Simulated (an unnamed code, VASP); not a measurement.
# BN (Qingsongite) in two plane-wave programs

One calculation is typed for both programs; each brings its own data sets and cutoff. How far apart do they land?

Program: the unnamed code. Level of theory: plane waves, with VASP 6.6.1 beside it; band structure at PBE and single point at PBE. Results are calculated unless marked as measured.

### Step 1. Set-up

Symmetry: F-43m, No. 216, cubic system. The conventional cell has a = 3.615 Å, b = 3.615 Å, c = 3.615 Å, α = 90.00°, β = 90.00°, γ = 90.00°. Nearest to N lie 4 B at 1.57 Å. Nearest to B lie 4 N at 1.57 Å. Farther neighbours and most contacts between anions are not listed.

### Step 2. The unnamed code: band structure, PBE

The unnamed code runs on its default PAW (the set named soft_2) files.

The same path points are solved in both programs, so levels can be compared one by one.

input.yaml reads:

```yaml
crystal:
  lattice:
    - [0.0, 1.8075, 1.8075]
    - [1.8075, 0.0, 1.8075]
    - [1.8075, 1.8075, 0.0]
  atoms:
    - { symbol: "N", position: [0.75, 0.75, 0.75] }
    - { symbol: B, position: [0.0, 0.0, 0.0] }
hamiltonian:
  xc: pbe
  pseudopotentials: { kind: paw }
kpoints:
  mp_grid: { grid: [8, 8, 8] }
  band_path:
    path:
      - [0.0, 0.0, 0.0]
      - [0.18182, 0.0, 0.18182]
      - [0.36364, 0.0, 0.36364]
      - [0.5, 0.0, 0.5]
      - [0.5, 0.09091, 0.59091]
      - [0.5, 0.18182, 0.68182]
      - [0.5, 0.25, 0.75]
      - [0.45455, 0.29545, 0.75]
      - [0.40909, 0.34091, 0.75]
      - [0.375, 0.375, 0.75]
      - [0.20455, 0.20455, 0.40909]
      - [0.06818, 0.06818, 0.13636]
      - [0.04545, 0.04545, 0.04545]
      - [0.22727, 0.22727, 0.22727]
      - [0.40909, 0.40909, 0.40909]
      - [0.51136, 0.47727, 0.51136]
      - [0.55682, 0.38636, 0.55682]
      - [0.60227, 0.29545, 0.60227]
      - [0.61364, 0.25, 0.63636]
      - [0.56818, 0.25, 0.68182]
      - [0.51136, 0.25, 0.73864]
      - [0.5, 0.29545, 0.70455]
      - [0.5, 0.38636, 0.61364]
      - [0.5, 0.47727, 0.52273]
      - [0.47727, 0.47727, 0.54545]
      - [0.43182, 0.43182, 0.63636]
      - [0.38636, 0.38636, 0.72727]
      - [0.60227, 0.20455, 0.60227]
      - [0.55682, 0.11364, 0.55682]
      - [0.5, 0.0, 0.5]
    npoints: 1
scf:
  occupations: { method: gaussian, width: 0.01 }
  n_extra_bands: 7
output:
  forces: true
  stress: true
  eigenvalues: true
```

On the command line:

```
$ dft run input.yaml --threads 2 --pin off --max-ram 4608MiB --backend cpu --events-out ev --progress --plain --runs-dir out
```

Numbers of over 12 decimals in the logs are rounded to 6 here.

Output:

```text
scf.n_extra_bands = 7 over 4 filled bands (N_el = 8.0): the run solves 11 bands
Engine: dft, x86_64-unknown-linux-gnu
Pseudopotentials: kind: paw
Pseudopotential: N, paw, valence charge 5, recommended cutoff 420 eV (normal), N.paw
Pseudopotential: B, paw, valence charge 3, recommended cutoff 420 eV (normal), B.paw
Functional definition: PBE
  parameter kappa = 0.804
  parameter beta = 0.066725
  exchange = pbe_x(kappa = kappa, mu = beta*pi^2/3)
  correlation = pbe_c(beta = beta)
Crystal: 2 atoms, lattice volume = 11.810 Å³
Basis set: ecut = 420 eV, 259 PW (Γ), exchange–correlation on 36×36×36 points (8 copies of the dense FFT grid, shifted against one another)
Bands: 11, of which v1, the nominal top of the filled ones, is band 4 counted from 1 (3 counted from 0)
Symmetry: 24 space group operations
Space group: F-43m (ITA 216), of the structure as read, at distance tolerance 2.3e-5 Å
k-points: 29 of 512 (time reversal used)
Non-local potential: N, projectors of the file, l = 0: 2, l = 1: 2, l = 2: 1
Non-local potential: B, projectors of the file, l = 0: 2, l = 1: 2, l = 2: 1
PAW form: soft (Blöchl's): semilocal exchange-correlation on the pseudo side does not see the compensation charge
PAW one-centre angular grid: N, 110 points (default); XC on 64 Gauss nodes
PAW one-centre angular grid: B, 110 points (default); XC on 64 Gauss nodes
Initial density: superposition of atomic densities (neutral atoms: chi_scale 0, normalization atom), corrected by the library's trained network
Initial wavefunctions: pseudopotential atomic-orbital guess
Functional: x = pbe(κ = 0.804, μ = 0.219515), c = pbe(β = 0.066725)
SCF iter   1: F=—  HF=-542.274451 eV  |F-HF|=—  |Δ(HF+E_count)|=         —  Δρ=1.56e-3  dr2=1.47e-4  ethr=1.77e-3  ⟨swp⟩=5.2  Hψ=1777  notcnv=0
preconditioner: auto → none  [insulator: Δε(μ)=4.474 eV  Ē_g=25.336 eV  σ=0.010 eV  W_gap=1.00  n_scr=0 (ndim 8)  ℏωp=30.6 eV  f_vac=0.000  D(μ)=0.00/eV (n_scr^D=0)  ε∞_Penn≈2.5]
SCF iter   2: F=—  HF=-542.274560 eV  |F-HF|=—  |Δ(HF+E_count)|=   1.09e-4  Δρ=7.96e-4  dr2=3.37e-5  ethr=1.84e-6  ⟨swp⟩=2.2  Hψ=787  notcnv=0  defer=71
SCF iter   3: F=—  HF=-542.274620 eV  |F-HF|=—  |Δ(HF+E_count)|=   6.01e-5  Δρ=7.45e-5  dr2=2.72e-7  ethr=4.21e-7  ⟨swp⟩=2.1  Hψ=453  notcnv=0  defer=71
iter 4 did not close the SCF: its close was put off for the readings that it lacked (scf_convergence_deferred on its scf_iter line)
SCF iter   4: F=-542.274620 eV  HF=-542.274620 eV  |F-HF|=6.76e-9  |Δ(HF+E_count)|=   1.96e-7  Δρ=2.26e-5  dr2=1.70e-8  ethr=3.40e-9  ⟨swp⟩=2.7  Hψ=364  notcnv=0  defer=71
iter 5 did not close the SCF: its close was put off for the readings that it lacked (scf_convergence_deferred on its scf_iter line)
SCF iter   5: F=-542.274620 eV  HF=-542.274620 eV  |F-HF|=1.01e-10  |Δ(HF+E_count)|=   9.60e-9  Δρ=2.30e-6  dr2=2.53e-10  ethr=2.13e-10  ⟨swp⟩=2.6  Hψ=351  notcnv=0  defer=71
SCF iter   6: F=-542.274620 eV  HF=-542.274620 eV  |F-HF|=2.84e-12  |Δ(HF+E_count)|=  4.84e-11  Δρ=3.84e-7  dr2=7.55e-12  ethr=3.16e-12  ⟨swp⟩=4.1  Hψ=1227  notcnv=0
SCF 1 converged in 6 iterations: F = -542.274620 eV  dr2 = 7.55e-12
  greatest PAW one-centre occupation: 0.787 electrons in one spin orbital (limit 2), on the N atom at site 0 (counted from 0), in its partial waves of l = 0
NSCF: frozen V_eff on 30 k-points
SCF converged after 6 iterations
Free energy (F): -542.274620 eV
Harris-Foulkes:  -542.274620 eV  (|F-HF|=2.84e-12)
Internal energy: -542.274620 eV  (E = F + TS)
E sigma→0 (E₀):  -542.274620 eV
Fermi energy:    13.415578 eV
--- Per-component energies (eV) ---
  E_band       = 26.444673
  E_kinetic    = 185.620796
  E_local      = -175.303224  (includes V_loc(G=0)·N_el)
  E_nonlocal   = 56.582492
  E_hartree    = 49.109863
  E_xc         = -93.447717
  E_vxc        = -116.231841  (∫ρ·V_xc dr)
  E_paw        = -206.452284  (= ΣΔE_a)
  E_vpaw       = -22.443384  (= ΣTr[D̂ρ^β])
  E_aug_tail   = 0.000103  (compensation charges beyond the density's cutoff)
  E_ewald      = -358.384650
  E_smearing   = -0.000000  (= −TS)
  E_closure    = -0.000000  (closes the sum)
  Σ components = -542.274620   (vs F -542.274620, Δ=0.00e0)
--- Forces (eV/Å), atoms counted from 1 ---
  atom   1  N      0.00000000     0.00000000     0.00000000
  atom   2  B     -0.00000000     0.00000000    -0.00000000
  max |Σ_I F_I| component: 5.55e-16 eV/Å
--- Stress (GPa, compression-positive) ---
        3.018912      -0.000000      -0.000000
       -0.000000       3.018912       0.000000
       -0.000000       0.000000       3.018912
  P = ⅓ Tr σ = 3.0189 GPa (30.189 kbar)
--- Band table (eV; the first three rows and the last of 29) ---
  k-point 0: bands = [-9.0520, 11.1798, 11.1798, 11.1798, 20.0105, 20.0105, 20.0105, 21.5015, ... 3 higher]
  k-point 1: bands = [-8.6728, 9.3062, 10.8010, 10.8010, 20.3709, 20.5804, 20.5804, 22.6938, ... 3 higher]
  k-point 2: bands = [-7.5727, 5.7033, 10.0529, 10.0529, 20.8216, 21.5284, 21.5284, 24.7402, ... 3 higher]
  k-point 28: bands = [-3.1564, 3.5934, 4.2166, 4.6776, 20.7854, 24.4752, 25.6910, 25.8380, ... 3 higher]
```

Wall time 0.5 s (2 threads of AMD EPYC 7B13 (Zen 3), shared host); peak memory 0.31 GiB.

The column dr2 measures how far the density is from self-consistency, as an energy; F and HF (Harris–Foulkes) agree once it is small.

### Step 3. VASP: band structure, PBE

The same cell, functional, mesh and smearing now go to VASP, with its own data sets and cutoff.

Lines of VASP's logs that name or quote its potential files are left out.

INCAR reads:

```
SYSTEM = BN
PREC = Accurate
ENCUT = 450
EDIFF = 1E-08
NELM = 100
ISMEAR = 0
SIGMA = 0.01
LREAL = .FALSE.
ALGO = Normal
GGA = PE
NBANDS = 10
LORBIT = 11
LWAVE = .TRUE.
LCHARG = .FALSE.
KPAR = 8
```

POSCAR reads:

```
BN
1.0
    0.0000000000      1.8075000000      1.8075000000
    1.8075000000      0.0000000000      1.8075000000
    1.8075000000      1.8075000000      0.0000000000
N B
1 1
Direct
    0.7500000000      0.7500000000      0.7500000000
    0.0000000000      0.0000000000      0.0000000000
```

KPOINTS reads:

```
Automatic mesh
0
Gamma
8 8 8
0 0 0
```

KPOINTS_OPT reads:

```
Line mode
12
Line-mode
Reciprocal
  0.00000000   0.00000000   0.00000000 GAMMA
  0.50000000   0.00000000   0.50000000 X

  0.50000000   0.00000000   0.50000000 X
  0.50000000   0.25000000   0.75000000 W

  0.50000000   0.25000000   0.75000000 W
  0.37500000   0.37500000   0.75000000 K

  0.37500000   0.37500000   0.75000000 K
  0.00000000   0.00000000   0.00000000 GAMMA

  0.00000000   0.00000000   0.00000000 GAMMA
  0.50000000   0.50000000   0.50000000 L

  0.50000000   0.50000000   0.50000000 L
  0.62500000   0.25000000   0.62500000 U

  0.62500000   0.25000000   0.62500000 U
  0.50000000   0.25000000   0.75000000 W

  0.50000000   0.25000000   0.75000000 W
  0.50000000   0.50000000   0.50000000 L

  0.50000000   0.50000000   0.50000000 L
  0.37500000   0.37500000   0.75000000 K

  0.62500000   0.25000000   0.62500000 U
  0.50000000   0.00000000   0.50000000 X
```

PAW data sets: N_GW and B_GW (PBE family, release 64).

On the command line:

```
$ mpirun -np 8 vasp_std
```

Output:

```text
[banner, memory and clock lines left out]
running    8 mpi-ranks, on    1 nodes
 distrk:  each k-point on    1 cores,    8 groups
 distr:  one band on    1 cores,    1 groups

 POSCAR found type information on POSCAR N B
 POSCAR found :  2 types and       2 ions
|                                                                             |
|           W    W    AA    RRRRR   N    N  II  N    N   GGGG   !!!           |
|           W    W   A  A   R    R  NN   N  II  NN   N  G    G  !!!           |
|           W    W  A    A  R    R  N N  N  II  N N  N  G       !!!           |
|           W WW W  AAAAAA  RRRRR   N  N N  II  N  N N  G  GGG   !            |
|           WW  WW  A    A  R   R   N   NN  II  N   NN  G    G                |
|           W    W  A    A  R    R  N    N  II  N    N   GGGG   !!!           |
|                                                                             |
|     For optimal performance we recommend to set                             |
|       NCORE = 2 up to number-of-cores-per-socket                            |
|     NCORE specifies how many cores store one orbital (NPAR=cpu/NCORE).      |
|     This setting can greatly improve the performance of VASP for DFT.       |
|     The default, NCORE=1 might be grossly inefficient on modern             |
|     multi-core architectures or massively parallel machines. Do your [...]  |
|     Unfortunately you need to use the default for GW and RPA                |
|     calculations (for HF NCORE is supported but not extensively tested      |
|     yet).                                                                   |
|                                                                             |

 LDA part: xc-table for (Slater+PW92), standard interpolation
 POSCAR, INCAR and KPOINTS ok, starting setup
 FFT: planning ... GRIDC
 FFT: planning ... GRID_SOFT
 FFT: planning ... GRID
 WAVECAR not read
 entering main loop
       N       E                     dE             d eps       ncg     rms          rms(c)
DAV:   1     0.248311997435E+02    0.24831E+02   -0.47946E+03   604   0.792E+02
DAV:   2    -0.174185307079E+02   -0.42250E+02   -0.38754E+02   698   0.233E+02
DAV:   3    -0.183788223001E+02   -0.96029E+00   -0.95764E+00   690   0.296E+01
DAV:   4    -0.183832673975E+02   -0.44451E-02   -0.44442E-02   694   0.233E+00
DAV:   5    -0.183832940394E+02   -0.26642E-04   -0.26641E-04   732   0.164E-01    0.604E+00
DAV:   6    -0.175381001719E+02    0.84519E+00   -0.28544E+00   812   0.142E+01    0.229E+00
DAV:   7    -0.174606375021E+02    0.77463E-01   -0.87268E-02   814   0.308E+00    0.118E+00
DAV:   8    -0.174464870485E+02    0.14150E-01   -0.38512E-02   836   0.197E+00    0.142E-01
DAV:   9    -0.174469016609E+02   -0.41461E-03   -0.10617E-03   650   0.312E-01    0.385E-02
DAV:  10    -0.174469029689E+02   -0.13080E-05   -0.90033E-05   696   0.104E-01    0.937E-03
DAV:  11    -0.174469074635E+02   -0.44946E-05   -0.71582E-06   674   0.260E-02    0.375E-03
DAV:  12    -0.174469073133E+02    0.15022E-06   -0.87395E-07   768   0.970E-03    0.461E-04
DAV:  13    -0.174469073640E+02   -0.50752E-07   -0.26806E-08   674   0.157E-03    0.748E-05
DAV:  14    -0.174469073772E+02   -0.13210E-07   -0.91227E-10   410   0.313E-04    0.303E-05
DAV:  15    -0.174469073762E+02    0.98100E-09   -0.79406E-11   366   0.141E-04
   1 F= -.17446907E+02 E0= -.17446907E+02  d E =-.202802E-66
 Start KPOINTS_OPT (optional k-point list driver)
k-point batch [1-29\120]
       N       E                     dE             ncg
DAV:   1     0.112746825542E+04   -0.94287E+04      580
DAV:   2    -0.848582127747E+02   -0.12123E+04      740
DAV:   3    -0.108358713520E+03   -0.23501E+02      748
DAV:   4    -0.108453192379E+03   -0.94479E-01      666
DAV:   5    -0.108453642744E+03   -0.45036E-03      706
DAV:   6    -0.108453645999E+03   -0.32550E-05      702
DAV:   7    -0.108453646026E+03   -0.26354E-07      718
DAV:   8    -0.108453646026E+03   -0.70912E-11      694
[...]
k-point batch [117-120\120]
       N       E                     dE             ncg
DAV:   1     0.981522066877E+04   -0.15542E+04       80
DAV:   2     0.966033923756E+04   -0.15488E+03       88
DAV:   3     0.965782800869E+04   -0.25112E+01      112
DAV:   4     0.965782070021E+04   -0.73085E-02       90
DAV:   5     0.965782066247E+04   -0.37746E-04      108
DAV:   6     0.965782066236E+04   -0.10920E-06      102
DAV:   7     0.965782066236E+04    0.17644E-09      108
 writing wavefunctions
```

Hardware: 8 MPI ranks of Intel Xeon 6975P-C (Granite Rapids), shared host.

OUTCAR, selected parts (step 3):

```text
ion  position               nearest neighbor table
   1  0.750  0.750  0.750-   2 1.57   2 1.57   2 1.57   2 1.57
   2  0.000  0.000  0.000-   1 1.57   1 1.57   1 1.57   1 1.57

  LATTYP: Found a face centered cubic cell.
 ALAT       =     3.6150000000

 Subroutine GETGRP returns: Found 24 space group operations
 (whereof 24 operations were pure point group operations)

The static configuration has the point symmetry T_d .

 Found     29 irreducible k-points:

   k-points           NKPTS =     29   k-points in BZ     NKDIM =     29   number of bands    NBANDS=     10

   dimension x,y,z NGX =    18 NGY =   18 NGZ =   18
   dimension x,y,z NGXF=    36 NGYF=   36 NGZF=   36

   ENCUT  =  450.0 eV  33.07 Ry    5.75 a.u.   4.42  4.42  4.42*2*pi/ulx,y,z

   NELECT =       8.0000    total number of electrons

 k-points in reciprocal lattice and weights: Automatic mesh
   0.00000000  0.00000000  0.00000000       0.002
   0.12500000  0.00000000  0.00000000       0.016
   0.25000000  0.00000000  0.00000000       0.016
   0.37500000  0.00000000  0.00000000       0.016
   0.50000000  0.00000000  0.00000000       0.008
   0.12500000  0.12500000  0.00000000       0.012
   0.25000000  0.12500000  0.00000000       0.047
   0.37500000  0.12500000  0.00000000       0.047
   0.50000000  0.12500000  0.00000000       0.047
[...]
-0.37500000  0.50000000  0.12500000       0.023
  -0.25000000  0.50000000  0.25000000       0.012

 average (electrostatic) potential at core
       1 -59.3488       2 -24.4181

 E-fermi :   7.5830

 k-point     1 :       0.0000    0.0000    0.0000
  band No.  band energies     occupation
      1     -12.7713      2.00000
      2       7.4633      2.00000
      3       7.4633      2.00000
      4       7.4633      2.00000
      5      16.2832      0.00000
      6      16.2832      0.00000
      7      16.2832      0.00000
      8      17.8049      0.00000
      9      32.2092      0.00000
    ...

 k-point     2 :       0.1250    0.0000    0.0000
  band No.  band energies     occupation
      1     -12.3931      2.00000
      2       5.5852      2.00000
      3       7.0805      2.00000
      4       7.0805      2.00000
      5      16.6509      0.00000
      6      16.8541      0.00000
      7      16.8541      0.00000
      8      18.9896      0.00000
      9      31.7671      0.00000
    ...

 k-point     3 :       0.2500    0.0000    0.0000
  band No.  band energies     occupation
      1     -11.2935      2.00000
      2       1.9847      2.00000
      3       6.3339      2.00000
      4       6.3339      2.00000
      5      17.1066      0.00000
      6      17.8045      0.00000
      7      17.8045      0.00000
      8      21.0348      0.00000
      9      30.9176      0.00000
    ...

  Total       -0.0477013     -0.0477013     -0.0477013      0.0000000      0.0000000      0.0000000
  in kB       -6.4710709     -6.4710709     -6.4710709      0.0000000      0.0000000      0.0000000
  external PRESSURE =      -6.4710709 kB  Pullay stress =       0.0000000 kB

  energy-cutoff  :      450.00
  volume of cell :       11.81
      direct lattice vectors                 reciprocal lattice vectors
     0.000000000  1.807500000  1.807500000    -0.276625173  0.276625173  0.276625173
     1.807500000  0.000000000  1.807500000     0.276625173 -0.276625173  0.276625173
     1.807500000  1.807500000  0.000000000     0.276625173  0.276625173 -0.276625173

 POSITION                                       TOTAL-FORCE (eV/Angst)
 -----------------------------------------------------------------------------------
      2.71125      2.71125      2.71125         0.000000      0.000000     -0.000000
      0.00000      0.00000      0.00000        -0.000000     -0.000000      0.000000
 -----------------------------------------------------------------------------------
    total drift:                               -0.000001     -0.000001     -0.000001

  FREE ENERGIE OF THE ION-ELECTRON SYSTEM (eV)
  ---------------------------------------------------
  free  energy   TOTEN  =       -17.4469073762 eV

  energy  without entropy=      -17.4469073762  energy(sigma->0) =      -17.44690738

 total charge
# of ion       s       p       d       tot
------------------------------------------
    1        1.177   2.687   0.000   3.864
    2        0.641   1.257   0.000   1.898
--------------------------------------------------
tot          1.819   3.944   0.000   5.762

[... 3 further parts left out ...]
```

The run ends at a pressure of -0.65 GPa.

### Step 4. Comparison

Known differences besides the potentials themselves: the cutoff is 420 eV in the unnamed code and 450 eV in VASP; VASP leaves aspherical gradient terms in its spheres out (LASPH is not set), the unnamed code keeps them. Total energies have different zeros and are not compared.

The two programs side by side:

| quantity | unnamed code | VASP | difference |
| --- | --- | --- | --- |
| gap over the path points (eV) | 4.472 | 4.460 | +0.012 |

Levels at points of the path, from each program's valence-band top (eV; 3 filled, then empty):

| k (reciprocal lattice) | unnamed code | VASP |
| --- | --- | --- |
| 0.000 0.000 0.000 | 0.00 0.00 0.00 8.83 8.83 8.83 | 0.00 0.00 0.00 8.82 8.82 8.82 |
| 0.182 0.000 0.182 | -2.39 -1.99 -1.99 7.61 11.69 11.69 | -2.39 -1.99 -1.99 7.60 11.69 11.69 |
| 0.364 0.000 0.364 | -6.80 -4.32 -4.32 5.34 9.95 16.24 | -6.81 -4.31 -4.31 5.33 9.94 16.25 |
| 0.500 0.000 0.500 | -8.92 -4.90 -4.90 4.47 9.25 17.92 | -8.92 -4.91 -4.91 4.46 9.23 17.93 |
| 0.500 0.091 0.591 | -8.69 -5.43 -5.36 5.63 10.16 17.01 | -8.70 -5.43 -5.36 5.63 10.15 17.02 |
| 0.500 0.182 0.682 | -8.06 -6.37 -6.26 8.24 12.47 14.63 | -8.07 -6.37 -6.27 8.24 12.46 14.64 |
| 0.500 0.250 0.750 | -7.59 -6.96 -6.50 9.61 13.29 14.51 | -7.59 -6.96 -6.51 9.60 13.31 14.51 |
| 0.455 0.295 0.750 | -7.85 -7.29 -5.57 8.76 13.21 14.24 | -7.85 -7.30 -5.57 8.75 13.21 14.25 |
| 0.409 0.341 0.750 | -8.07 -7.59 -4.42 7.35 12.94 15.28 | -8.08 -7.60 -4.42 7.34 12.94 15.29 |
| 0.375 0.375 0.750 | -8.13 -7.66 -4.08 6.92 12.88 15.82 | -8.13 -7.67 -4.08 6.91 12.87 15.83 |

Among the levels compared at these points, filled levels agree within 7 meV and empty ones within 17 meV. Not compared: the pressure (VASP's GW data sets at this cutoff don't carry it).

### Step 5. Other set-ups

Further runs change the set-up of one program: the unnamed code's method, potentials or start, or VASP's data sets, cutoff or form of LDA. The table gives the unnamed code less VASP for each quantity, since a change that brings one quantity closer may part another.

| run | gap over the path points (eV) |
| --- | --- |
| as above | 0.012 |
| unnamed code's all-electron LAPW method | 0.0078 |
| unnamed code's larger PAW set (cutoff 900 eV) | 0.0072 |
| norm-conserving potentials (cutoff 1240 eV) | 0.0051 |

Wall times of the further runs, in the table's order: the unnamed code 2.8 s, the unnamed code 1.1 s and the unnamed code 1.1 s, on 2 threads of AMD EPYC 7B13 (Zen 3), shared host.

### Rerun: too low a cutoff for the pressure

VASP's single point in step 3 has ENCUT = 450 eV. The stress converges more slowly with the cutoff than energy differences do. VASP takes it at a fixed set of plane waves, and what an incomplete set leaves out, the Pulay stress, makes the pressure too low and a relaxed cell too small. VASP doesn't warn of that.

Below, "first run" is VASP's single point in step 3. The reruns raise the cutoff. Changes from the first run's INCAR to the rerun's:

```diff
-ENCUT = 450
+ENCUT = 1120
```

The runs side by side:

| run | ENCUT (eV) | pressure (GPa) | gap (eV) |
| --- | --- | --- | --- |
| first run | 450 | -0.65 | 4.460 |
| the same again | 450 | -0.65 | 4.460 |
| test | 580 | 2.98 | 4.464 |
| test | 720 | 2.78 | 4.464 |
| test | 900 | 2.90 | 4.464 |
| rerun | 1120 | 2.92 | 4.464 |

The last two rows agree within 0.001 eV and 0.02 GPa, so the tabulated values have converged to about that. The first run was on 8 MPI ranks of Intel Xeon 6975P-C (Granite Rapids), shared host. The later ones used another build of VASP 6.6.1, on AMD EPYC (Zen 3, Zen 4 and Zen 5) in virtual machines on shared hosts, so their times compare only roughly.

The following had the same fault, and got the rerun's setting too:

| run | quantity | first | rerun |
| --- | --- | --- | --- |
| PBE single point, POSCAR's first vector 2.582 Å (log not printed here) | pressure (GPa) | -11.21 | -7.78 |

The pressure goes from -0.65 to 2.92 GPa. This run's gap moves by 3.9 meV. The new pressure replaces the first one wherever that is printed or used.

[end of part 1 of 2]

[Lines on the potential files, build, host, timing and source positions are cut from VASP's logs without a mark.]

[Logs are printed without paths, hosts, clocks, repeated set-up lines and the standing remarks that a program may print on its own settings, such as how far it seeks lower states.]

[Hosts, paths, dates, database ids (printed as entryN), source tags and the programs' standing remarks are cut or masked in the printed files.]
